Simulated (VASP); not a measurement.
Runs of VASP 6.6.1 on Sc. It takes space group P6_3/mmc (No. 194, hexagonal). The conventional cell has a = 3.328 Å, b = 3.328 Å, c = 5.212 Å, α = 90.00°, β = 90.00°, γ = 120.00°. Within 4.3 Å of Sc (site symmetry -6m2) lie 12 Sc at 3.24 to 3.33 Å. 

```csv
smearing,gap on the mesh (eV),pressure (GPa)
gaussian 0.6 eV,none,0.8
gaussian 0.1 eV,none,0.0
methfessel-paxton 0.01 eV,none,-0.1
fermi-dirac 1 eV,none,(b)
fermi-dirac 0.6 eV,none,3.6
gaussian 0.03 eV,none,-0.1
methfessel-paxton 0.03 eV,none,-0.1
gaussian 0.3 eV,none,(a)
```

Alike in all rows: task single point; level r2SCAN; potentials or basis VASP PAW PBE potentials, release 64 (Sc_sv); no spin polarisation; cell as given; k mesh 11 × 11 × 6; cutoff (eV) 520.

**Question.** Estimate the missing entries.

**Answer.** (a) 0.3; (b) 7.2.

Caveats: the PAW data sets were made with another functional, which shifts forces and pressure a little; so wide a smearing shifts energies and pressures (at least some runs); the highest band isn't always empty, so the run may have too few bands (at least some runs); the cell stands under pressure (at least some runs).

A gap of «none» marks levels without a gap at the run's occupations.

Run times: 8 timed runs behind this (r2SCAN single point; inputs of 2 atoms) needed 90 s to 2.5 min of wall time each (median 1.8 min), on one MPI rank of Intel Xeon 6975P-C (Granite Rapids). Launch command: `mpirun -np 1 vasp_std > vasp.out`. The hosts were shared with other jobs, which can slow a run.

A closer look at the VASP input:

There is a warning in the output of one of the VASP runs behind these results (Sc, r2SCAN, 11×11×6 mesh):

```
Your highest band is occupied at some k-points! Unless you are
performing a calculation for an insulator or semiconductor, without
unoccupied bands, you have included TOO FEW BANDS!! Please increase
the parameter NBANDS in file INCAR to ensure that the highest band
is unoccupied at all k-points. It is always recommended to include
a few unoccupied bands to accelerate the convergence of
molecular-dynamics runs (even for insulators or semiconductors),
since the presence of unoccupied bands improves wavefunction
prediction and helps to suppress 'band-crossings'.
```

With 18 bands the highest one wasn't always empty. A run without an empty band can't tell whether further states should be occupied, and if they should, its results are off.

So the calculation was run again with this line in the INCAR, and nothing else changed:

```
NBANDS = 26
```

The warning no longer appears.

|  | first run | second run |
| --- | --- | --- |
| energy per atom, σ → 0 (eV) | -11.6263 | -11.6039 |
| pressure (GPa) | 7.20 | 7.60 |

With the change the energy per atom rises by 0.0224 eV and the pressure rises by 0.40 GPa. As far as this setting goes, the second run's values are the better ones. The other settings and the input cell are as before, and weren't tested.

Both runs used VASP 6.6.1, the later one in a build with local bug fixes that don't change this comparison. The second took 166 s on one core of an Intel Xeon 6975P-C, on a shared host.
